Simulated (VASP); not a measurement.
Here is a VASP 6.6.1 calculation.

INCAR

```
PREC = Accurate
ENCUT = 500
EDIFF = 1E-7
ISMEAR = 0
SIGMA = 0.1
LREAL = F
LASPH = T
NELM = 200
ALGO = Normal
ISIF = 3
LWAVE = F
LCHARG = F
GGA = PE
IBRION = 2
NSW = 90
EDIFFG = -0.04
GGA_COMPAT = F
NELMIN = 4
LMAXMIX = 6
```

Contents of KPOINTS:

```
regular mesh
0
Gamma
  4 4 4
```

POSCAR

```
BaNd
1.0
    0.0000000000      3.2822270700      3.2822270700
    3.2822270700      0.0000000000      3.2822270700
    3.2822270700      3.2822270700      0.0000000000
Ba Nd
1 1
Direct
    0.5000000000      0.5000000000      0.5000000000
    0.0000000000      0.0000000000      0.0000000000
```

Potentials or basis: VASP PAW PBE potentials, release 64 (Ba_sv, Nd_3), 4f in core.

Command:

```sh
$ cat potpaw_PBE.64/Ba_sv/POTCAR potpaw_PBE.64/Nd_3/POTCAR > POTCAR
$ mpirun -np 1 vasp_std > vasp.out
```

Question: Predict the space group after relaxing (to 0.1 Å).

Answer: Fm-3m (No. 225).

Question: What does it give for the relaxed volume?

Answer: 47.20 Å³/atom.

Question: What does it give for the relaxed cell?

Answer: a = 5.111 Å, b = 5.111 Å, c = 5.111 Å, α = 60.00°, β = 60.00°, γ = 60.00°.

The path:
```csv
step,energy change (eV),largest force (eV/Å),pressure (GPa),volume (Å³)
1,0.0000,0.0000,7.05,70.72
2,-0.3730,0.0000,1.08,87.88
3,-0.3921,0.0000,0.33,92.28
4,-0.3942,0.0000,0.00,94.41
```

Caveat: the k points lie up to 0.38 Å⁻¹ apart in the final cell; the volume moved by over 15 % at a fixed basis, so the end points are rough; the highest band isn't always empty, so the run may have too few bands; spin-orbit coupling is left out, which moves the levels of the heavy elements; the 4f electrons are frozen in the core, so they carry no moment and show no levels. Spin polarisation is off, so any magnetic state and its effect on volume and gap are missing.

Time and hardware: the PBE cell relaxation behind this (2 atoms in its input) took 44 s on one MPI rank of Intel Xeon Platinum 8488C (Sapphire Rapids). The host was shared with other jobs, which can slow a run.

A second look at the settings:

The output of the VASP run above holds a warning:

```
Your highest band is occupied at some k-points! Unless you are
performing a calculation for an insulator or semiconductor, without
unoccupied bands, you have included TOO FEW BANDS!! Please increase
the parameter NBANDS in file INCAR to ensure that the highest band
is unoccupied at all k-points. It is always recommended to include
a few unoccupied bands to accelerate the convergence of
molecular-dynamics runs (even for insulators or semiconductors),
since the presence of unoccupied bands improves wavefunction
prediction and helps to suppress 'band-crossings'.
```

With 14 bands the highest one wasn't always empty. A run without an empty band can't tell whether further states should be occupied, and if they should, its results are off.

So the calculation was run again with this line in the INCAR, all else as before:

```
NBANDS = 20
```

The warning no longer appears.

|  | first run | second run |
| --- | --- | --- |
| relaxed volume per atom (Å³) | 47.20 | 47.20 |
| relaxed length of the first cell vector (Å) | 5.111 | 5.111 |

Here the values hardly move, which could only be known by checking.

Both runs used VASP 6.6.1, the later one in a build with local bug fixes. The second took 28 s on one core of an Intel Xeon 6975P-C, on a shared host.
